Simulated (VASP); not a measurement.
# WS2 in VASP: further runs

Aim: see how the results for WS2 move with the level of theory and the settings. Levels: r2SCAN, PBE. Tasks: single point, relaxation of cell and atoms.

Everything below comes from runs of VASP 6.6.1. Logs are shortened: lines on timing, memory, paths and dates and some standing lists are left out, and cuts for length are marked.

## (1) The cell of the first run

The cell holds a slab with vacuum, 3 atoms: a = 3.180 Å, b = 3.180 Å, c = 30.833 Å, α = 90.00°, β = 90.00°, γ = 120.00°.

## (2) Single point, r2SCAN

File POSCAR:

```
WS2
1.0
    3.1803126901      0.0000000000      0.0000000000
   -1.5901563450      2.7542315816      0.0000000000
    0.0000000000      0.0000000000     30.8325707176
W S
1 2
Direct
    0.3333333333      0.6666666667      0.2918991116
    0.6666666667      0.3333333333      0.3424814047
    0.6666666667      0.3333333333      0.2413168185
```

File INCAR.step1:

```
PREC = Accurate
ENCUT = 440
ISMEAR = 0
SIGMA = 0.01
LREAL = F
LASPH = T
NELM = 120
LDIPOL = T
IDIPOL = 3
DIPOL = 0.5 0.5 0.292
NBANDS = 20
GGA = PE
ALGO = Normal
EDIFF = 1E-5
LWAVE = T
LCHARG = F
GGA_COMPAT = F
NELMDL = -8
```

File INCAR.step2:

```
PREC = Accurate
ENCUT = 440
EDIFF = 1E-6
ISMEAR = 0
SIGMA = 0.01
LREAL = F
LASPH = T
NELM = 120
ALGO = Normal
ISIF = 2
LWAVE = F
LCHARG = T
LDIPOL = T
IDIPOL = 3
DIPOL = 0.5 0.5 0.292
METAGGA = R2SCAN
LMIXTAU = T
LELF = T
LVHAR = T
LVACPOTAV = T
NBANDS = 20
ISTART = 1
GGA_COMPAT = F
```

File KPOINTS:

```
Automatic mesh
0
Gamma
  12 12 1
```

Potentials or basis: VASP PAW PBE potentials, release 64 (W_sv, S).

The run is started by

```console
> cat potpaw_PBE.64/W_sv/POTCAR potpaw_PBE.64/S/POTCAR > POTCAR
> cp INCAR.step1 INCAR
> mpirun -np 1 vasp_std > vasp.out
> cp INCAR.step2 INCAR
> mpirun -np 1 vasp_std > vasp.out
```

OUTCAR:

```text
PREC = Accurate
   ENCUT = 440
   EDIFF = 1E-6
   ISMEAR = 0
   LREAL = F
   LASPH = T
   NELM = 120
   ISIF = 2
   METAGGA = R2SCAN
   ISTART = 1

 ion  position               nearest neighbor table
   1  0.333  0.667  0.292-   2 2.41   3 2.41   2 2.41   3 2.41   2 2.41   3 2.41
   2  0.667  0.333  0.342-   1 2.41   1 2.41   1 2.41
   3  0.667  0.333  0.241-   1 2.41   1 2.41   1 2.41

  LATTYP: Found a hexagonal cell.
 ALAT       =     3.1803126901
 C/A-ratio  =     9.6948236611

  Lattice vectors:

 A1 = (   3.1803126901,   0.0000000000,   0.0000000000)
 A2 = (  -1.5901563450,   2.7542315816,   0.0000000000)
 A3 = (   0.0000000000,   0.0000000000,  30.8325707176)

Analysis of symmetry for initial positions (statically):
=====================================================================
 Subroutine PRICEL returns:
 Original cell was already a primitive cell.

 Routine SETGRP: Setting up the symmetry group for a
 hexagonal supercell.

 Subroutine GETGRP returns: Found 12 space group operations
 (whereof  6 operations were pure point group operations)
 out of a pool of 24 trial point group operations.

The static configuration has the point symmetry C_3v.
 The point group associated with its full space group is D_3h.

Analysis of symmetry for dynamics (positions and initial velocities):
=====================================================================
 Subroutine PRICEL returns:
 Original cell was already a primitive cell.

 Routine SETGRP: Setting up the symmetry group for a
 hexagonal supercell.

 Subroutine GETGRP returns: Found 12 space group operations
 (whereof  6 operations were pure point group operations)
 out of a pool of 24 trial point group operations.

The dynamic configuration has the point symmetry C_3v.
 The point group associated with its full space group is D_3h.

 Subroutine INISYM returns: Found 12 space group operations
 (whereof  6 operations are pure point group operations),
 and found     1 'primitive' translations

----------------------------------------------------------------------------------------

                                     Primitive cell

  volume of cell :     270.0723

  direct lattice vectors                    reciprocal lattice vectors
     3.180312690  0.000000000  0.000000000     0.314434490  0.181538838  0.000000000
    -1.590156345  2.754231582  0.000000000     0.000000000  0.363077675  0.000000000
     0.000000000  0.000000000 30.832570718     0.000000000  0.000000000  0.032433235

  length of vectors
     3.180312690  3.180312690 30.832570718     0.363077675  0.363077675  0.032433235

  position of ions in fractional coordinates (direct lattice)
     0.333333333  0.666666667  0.291899112
     0.666666667  0.333333333  0.342481405
     0.666666667  0.333333333  0.241316819

  ion indices of the primitive-cell ions
   primitive index   ion index
                 1           1
                 2           2
                 3           3

----------------------------------------------------------------------------------------

 KPOINTS: Automatic mesh

Automatic generation of k-mesh.
 Grid dimensions read from file:
 generate k-points for:   12   12    1

 Generating k-lattice:

  Cartesian coordinates                     Fractional coordinates (reciprocal lattice)
     0.026202874  0.015128236  0.000000000     0.083333333 -0.000000000  0.000000000
     0.000000000  0.030256473  0.000000000     0.000000000  0.083333333  0.000000000
     0.000000000  0.000000000  0.032433235     0.000000000  0.000000000  1.000000000

  Length of vectors
     0.030256473  0.030256473  0.032433235

  Shift w.r.t. Gamma in fractional coordinates (k-lattice)
     0.000000000  0.000000000  0.000000000

 Subroutine IBZKPT returns following result:
 ===========================================

 Found     19 irreducible k-points:

 Following reciprocal coordinates:
            Coordinates               Weight
  0.000000  0.000000  0.000000      1.000000
  0.083333  0.000000  0.000000      6.000000
  0.166667 -0.000000  0.000000      6.000000
  0.250000 -0.000000  0.000000      6.000000
  0.333333  0.000000  0.000000      6.000000
  0.416667 -0.000000  0.000000      6.000000
[... 11 lines left out ...]
  0.333333  0.250000  0.000000     12.000000
  0.333333  0.333333  0.000000      2.000000
   k-points           NKPTS =     19   k-points in BZ     NKDIM =     19   number of bands    NBANDS=     20
   number of dos      NEDOS =    301   number of ions     NIONS =      3
   total plane-waves  NPLWV = 124416
   dimension x,y,z NGX =    24 NGY =   24 NGZ =  216
   dimension x,y,z NGXF=    48 NGYF=   48 NGZF=  432
   ions per type =               1   2
   NGX,Y,Z   is equivalent  to a cutoff of  12.55, 12.55, 11.65 a.u.
   NGXF,Y,Z  is equivalent  to a cutoff of  25.09, 25.09, 23.29 a.u.
 SYSTEM =  unknown system
   PREC   = accura    normal or accurate (medium, high low for compatibility)
   ISTART =      1    job   : 0-new  1-cont  2-samecut
   ICHARG =      0    charge: 1-file 2-atom 10-const
   ISPIN  =      1    spin polarized calculation?
   LNONCOLLINEAR =      F non collinear calculations
   LSORBIT =      F    spin-orbit coupling
   LASPH  =      T    aspherical Exc in radial PAW
   ENCUT  =  440.0 eV  32.34 Ry    5.69 a.u.   5.44  5.44 52.73*2*pi/ulx,y,z
   NELM   =    120;   NELMIN=  2; NELMDL=  0     # of ELM steps
   EDIFF  = 0.1E-05   stopping-criterion for ELM
   LREAL  =      F    real-space projection
   EDIFFG = 0.1E-04   stopping-criterion for IOM
   NSW    =      0    number of steps for IOM
   IBRION =     -1    ionic relax: 0-MD 1-quasi-New 2-CG
   NFREE  =      0    steps in history (QN), initial steepest desc. (CG)
   ISIF   =      2    stress and relaxation
   ISYM   =      2    0-nonsym 1-usesym 2-fastsym
   POTIM  = 0.5000    time-step for ionic-motion
   TEBEG  =    0.0;   TEEND  =   0.0 temperature during run
   PSTRESS=    0.0 pullay stress
   NELECT =      26.0000    total number of electrons
   NUPDOWN=      -1.0000    fix difference up-down
   EMIN   =  10.00;   EMAX   =-10.00  energy-range for DOS
   EFERMI =   0.00;   METHOD = LEGACY
   ISMEAR =     0;   SIGMA  =   0.01  broadening in eV -4-tet -1-fermi 0-gaus
   EFERMI_NEDOS =   21; number of points for ismear=-14 and -15
   IALGO  =     38    algorithm
   IMIX   =      4    mixing-type and parameters
     AMIX     =   0.40;   BMIX     =  1.00
     AMIX_MAG =   1.60;   BMIX_MAG =  1.00
  volume/ion in A,a.u.               =      90.02       607.51
  Fermi-wavevector in a.u.,A,eV,Ry     =   0.750307  1.417876  7.659554  0.562961
  Thomas-Fermi vector in A             =   1.847028
   LORBIT       =      0    0 simple, 1 ext, 2 COOP (PROOUT), +10 PAW based schemes
   METAGGA = R2SCAN    functional components
   LHFCALC =     F    Hartree Fock is set to
   AEXX    =    0.0000 exact exchange contribution
   IVDW    =     0    specifies the selected vdW correction
   LEPSILON=     F    determine dielectric tensor
   LRPA    =     F    only Hartree local field effects (RPA)
 non-spin polarized calculation
 Gauss-broadening in eV      SIGMA  =   0.01
  energy-cutoff  :      440.00
  volume of cell :      270.07
 maximum number of plane-waves:      5761
 NGX is ok and might be reduce to    24
   NGX = 11   NGY = 11   NGZ =105

 dipolmoment           0.000000      0.000000     -0.000000 electrons x Angstroem

 number of electron      26.0000001 magnetization

 dipolmoment           0.000000      0.000000      0.000000 electrons x Angstroem

 Free energy of the ion-electron system (eV)
  ---------------------------------------------------
  ext. energy  EPLUGINS =         0.00000000
  ---------------------------------------------------
  free energy    TOTEN  =       -70.04006392 eV

  energy without entropy =      -70.04006392  energy(sigma->0) =      -70.04006392

 E-fermi :  -3.2332     XC(G=0):  -2.5261

 val. band max:       -3.4145838110   @ k =   0.0000   0.0000   0.0000
 cond. band min:      -1.4958459241   @ k =   0.3333   0.3333   0.0000
 fundamental gap:      1.9187378869
 Fermi energy:        -3.2332227250

 k-point     1 :       0.0000    0.0000    0.0000
  band No.  band energies     occupation
      1     -79.3798      2.00000
      2     -42.9676      2.00000
      3     -42.8129      2.00000
      4     -42.8129      2.00000
      5     -18.9117      2.00000
      6     -17.1733      2.00000
[... 12 lines left out ...]
     19       2.4880      0.00000
     20       2.5391      0.00000

 k-point     2 :       0.0833    0.0000    0.0000
  band No.  band energies     occupation
      1     -79.3785      2.00000
      2     -42.9631      2.00000
      3     -42.8375      2.00000
      4     -42.8186      2.00000
      5     -18.7924      2.00000
      6     -17.1309      2.00000
[... 12 lines left out ...]
     19       2.6261      0.00000
     20       2.7430      0.00000

 k-point     3 :       0.1667   -0.0000    0.0000
  band No.  band energies     occupation
      1     -79.3750      2.00000
      2     -42.9507      2.00000
      3     -42.9043      2.00000
      4     -42.8342      2.00000
      5     -18.4528      2.00000
      6     -17.0108      2.00000
[... 12 lines left out ...]
     19       3.0340      0.00000
     20       3.1969      0.00000

 k-point     4 :       0.2500   -0.0000    0.0000
  band No.  band energies     occupation
      1     -79.3702      2.00000
      2     -42.9943      2.00000
      3     -42.9337      2.00000
      4     -42.8553      2.00000
      5     -17.9493      2.00000
      6     -16.8349      2.00000
[... 12 lines left out ...]
     19       3.6870      0.00000
     20       3.8503      0.00000

 k-point     5 :       0.3333    0.0000    0.0000
  band No.  band energies     occupation
      1     -79.3654      2.00000
      2     -43.0830      2.00000
      3     -42.9167      2.00000
      4     -42.8763      2.00000
      5     -17.3815      2.00000
      6     -16.6424      2.00000
[... 12 lines left out ...]
     19       4.4320      0.00000
     20       4.4729      0.00000

 k-point     6 :       0.4167   -0.0000    0.0000
  band No.  band energies     occupation
      1     -79.3618      2.00000
      2     -43.1471      2.00000
      3     -42.9042      2.00000
      4     -42.8917      2.00000
      5     -16.9049      2.00000
      6     -16.4883      2.00000
[... 12 lines left out ...]
     19       4.6973      0.00000
     20       4.8773      0.00000

 k-point     7 :       0.5000   -0.0000    0.0000
  band No.  band energies     occupation
      1     -79.3605      2.00000
      2     -43.1705      2.00000
      3     -42.8996      2.00000
      4     -42.8973      2.00000
      5     -16.7120      2.00000
      6     -16.4286      2.00000
[... 12 lines left out ...]
     19       4.7846      0.00000
     20       5.1314      0.00000
[... 162 lines left out ...]
 k-point    15 :       0.3333    0.1667    0.0000
  band No.  band energies     occupation
      1     -79.3605      2.00000
      2     -43.1258      2.00000
      3     -42.9436      2.00000
      4     -42.8997      2.00000
      5     -16.7348      2.00000
      6     -16.4091      2.00000
[... 12 lines left out ...]
     19       5.4223      0.00000
     20       5.6958      0.00000

 k-point    16 :       0.4167    0.1667    0.0000
  band No.  band energies     occupation
      1     -79.3594      2.00000
      2     -43.1413      2.00000
      3     -42.9534      2.00000
      4     -42.8957      2.00000
      5     -16.5653      2.00000
      6     -16.3516      2.00000
[... 12 lines left out ...]
     19       5.7031      0.00000
     20       6.4106      0.00000

 k-point    17 :       0.2500    0.2500    0.0000
  band No.  band energies     occupation
      1     -79.3605      2.00000
      2     -43.1047      2.00000
      3     -42.9654      2.00000
      4     -42.8997      2.00000
      5     -16.7423      2.00000
      6     -16.4026      2.00000
[... 12 lines left out ...]
     19       5.1084      0.00000
     20       5.7265      0.00000

 k-point    18 :       0.3333    0.2500    0.0000
  band No.  band energies     occupation
      1     -79.3588      2.00000
      2     -43.1089      2.00000
      3     -43.0014      2.00000
      4     -42.8934      2.00000
      5     -16.4803      2.00000
      6     -16.3045      2.00000
[... 12 lines left out ...]
     19       4.7722      0.00000
     20       6.3633      0.00000

 k-point    19 :       0.3333    0.3333    0.0000
  band No.  band energies     occupation
      1     -79.3581      2.00000
      2     -43.0805      2.00000
      3     -43.0448      2.00000
      4     -42.8912      2.00000
      5     -16.3851      2.00000
      6     -16.2629      2.00000
[... 12 lines left out ...]
     19       4.0435      0.00000
     20       6.5725      0.00000

------------------------ aborting loop because EDIFF is reached ----------------------------------------

 vacuum level on the upper side and lower side of the slab       (xc-potential included)        -0.024        -0.025

  FORCE on cell =-STRESS in cart. coord.  units (eV):
  Direction    XX          YY          ZZ          XY          YZ          ZX
  --------------------------------------------------------------------------------------
  -------------------------------------------------------------------------------------
  Total        0.0957580      0.0957580      0.0296431      0.0000000      0.0000000      0.0000000
  in kB        0.5680748      0.5680748      0.1758550      0.0000000      0.0000000      0.0000000
  external PRESSURE =       0.4373349 kB  Pullay stress =       0.0000000 kB

 VOLUME and BASIS-vectors are now :
 -----------------------------------------------------------------------------
  energy-cutoff  :      440.00
  volume of cell :      270.07
      direct lattice vectors                 reciprocal lattice vectors
     3.180312690  0.000000000  0.000000000     0.314434490  0.181538838  0.000000000
    -1.590156345  2.754231582  0.000000000     0.000000000  0.363077675  0.000000000
     0.000000000  0.000000000 30.832570718     0.000000000  0.000000000  0.032433235

 POSITION                                       TOTAL-FORCE (eV/Angst)
 -----------------------------------------------------------------------------------
     -0.00000      1.83615      9.00000        -0.000000     -0.000000     -0.000000
      1.59016      0.91808     10.55958         0.000000      0.000000      0.018008
      1.59016      0.91808      7.44042         0.000000      0.000000     -0.018008
 -----------------------------------------------------------------------------------
    total drift:                                0.000000      0.000001     -0.000062

  FREE ENERGIE OF THE ION-ELECTRON SYSTEM (eV)
  ---------------------------------------------------
  free  energy   TOTEN  =       -70.0400639217 eV

  energy  without entropy=      -70.0400639217  energy(sigma->0) =      -70.04006392

 vacuum level on the upper side and lower side of the slab         2.480         2.480
```

Run time: 19 min. Hardware: 1 thread of Intel Xeon 8259CL, shared host; peak memory 0.42 GiB.

What came out:

| Property | Result |
| --- | --- |
| Free energy | -70.0401 eV |
| Largest force | 0.018 eV/Å |
| Band gap on the k mesh | 1.92 eV (least direct gap 1.93 eV) |
| Ionisation potential of the upper face | 5.89 eV |

Forces on the atoms (eV/Å):
```
W    0.000  0.000  0.000
S    0.000  0.000  0.018
S    0.000  0.000 -0.018
```

Levels at points of the mesh, in eV from the valence-band top:
```tsv
k point	band 9	band 10	band 11	band 12	band 13	band 14	band 15	band 16	band 17	band 18
(0.00, 0.00, 0.00)	-3.06	-2.23	-1.77	-1.77	0.00	3.08	3.08	3.24	3.24	5.62
(0.50, 0.00, 0.00)	-4.65	-3.63	-2.27	-1.43	-0.98	3.01	3.48	4.42	5.01	5.55
```

Caveat: the PAW data sets were made with another functional, which shifts forces and pressure a little; spin-orbit coupling is left out, which moves the levels of the heavy elements.

## (3) Relaxation of cell and atoms, PBE

This run uses another cell than the first one.

File INCAR:

```
ALGO     = Normal         # electronic algorithm
DIPOL    = 0.5 0.5 0.500
EDIFF    = 1E-7           # SCF threshold, eV
EDIFFG   = -0.005         # ionic threshold
ENCUT    = 500            # plane-wave cutoff, eV
GGA      = PE             # functional
GGA_COMPAT= False        
IBRION   = 2              # ionic algorithm
IDIPOL   = 3            
ISIF     = 3              # what is computed and relaxed
ISMEAR   = -1             # smearing method
LASPH    = True           # aspherical terms in the spheres
LCHARG   = False          # write CHGCAR
LDIPOL   = True         
LREAL    = False          # projectors in reciprocal space
LWAVE    = False          # write WAVECAR
NELM     = 120            # most SCF steps
NELMDL   = -8           
NELMIN   = 4            
NSW      = 80             # ionic steps
PREC     = Accurate       # precision mode
SIGMA    = 0.02           # smearing width, eV
```

File KPOINTS:

```
k-points
0
Gamma
  12 12 1
```

File POSCAR:

```
WS2
1.0
    3.6013567800      0.0000000000      0.0000000000
   -1.8006783900      3.1188664596      0.0000000000
    0.0000000000      0.0000000000     18.0000000000
W S
1 2
Direct
    0.3333333333      0.6666666667      0.5000000000
    0.6666666667      0.3333333333      0.5976745933
    0.6666666667      0.3333333333      0.4023254067
```

Potentials or basis: VASP PAW PBE potentials, release 64 (W_sv, S).

The run is started by

```console
> cat potpaw_PBE.64/W_sv/POTCAR potpaw_PBE.64/S/POTCAR > POTCAR
> mpirun -np 1 vasp_std > vasp.out
```

It took 24 min on 1 thread of Intel Xeon 8259CL, shared host; peak memory 0.37 GiB.

Results (log left out):

- Free energy: -23.6800 eV
- Relaxed cell: a = 3.188 Å, b = 3.188 Å, c = 16.481 Å, α = 90.00°, β = 90.00°, γ = 120.00°
- Space group after relaxing (to 0.1 Å): P-6m2 (No. 187)
- Band gap on the k mesh: 1.81 eV

Forces in eV/Å, atoms in the order of the input:
```
W    0.000  0.000  0.000
S    0.000  0.000  0.002
S    0.000  0.000 -0.002
```

Final structure:
```
CELL_PARAMETERS angstrom
3.18773 0.00000 0.00000
-1.59387 2.76066 0.00000
0.00000 0.00000 16.48059
ATOMIC_POSITIONS crystal
W 0.33333 0.66667 0.50000
S 0.66667 0.33333 0.59533
S 0.66667 0.33333 0.40467
```

Levels at points of the mesh, in eV from the valence-band top:
```
           k point  band 11  band 12  band 13  band 14  band 15  band 16
(0.00, 0.00, 0.00)    -1.62    -1.62    -0.04     2.87     2.87     3.02
(0.50, 0.00, 0.00)    -2.14    -1.28    -0.93     2.83     3.28     4.04
```

Caveat: spin-orbit coupling is left out, which moves the levels of the heavy elements.

Follow-up:

There is a fault in the input of one of the VASP runs behind these results (WS2, PBE, 12×12×1 mesh). ISIF = 3 relaxes the whole cell, including the vector across the vacuum. That length has no physical value to relax to, so the relaxed volume means nothing, and if the vacuum shrinks the periodic images begin to interact. Only the in-plane vectors should relax.

The run was repeated with this line in the INCAR, and nothing else changed:

```
LATTICE_CONSTRAINTS = .TRUE. .TRUE. .FALSE.
```

|  | first run | second run |
| --- | --- | --- |
| length of the vector across the vacuum (Å) | 16.481 | 18.000 |
| relaxed length of the first cell vector (Å) | 3.188 | 3.187 |
| relaxed length of the second cell vector (Å) | 3.188 | 3.187 |
| gap on the k mesh (eV) | 1.81 | 1.81 |

The first run's third vector and volume are artefacts of the relaxation. The in-plane vectors agree to 0.002 Å, so those stand.

Both runs used VASP 6.6.1, the later one in a build with local bug fixes that don't change this comparison. The second took 7.0 min on one core of an Intel Xeon 6975P-C, on a shared host.
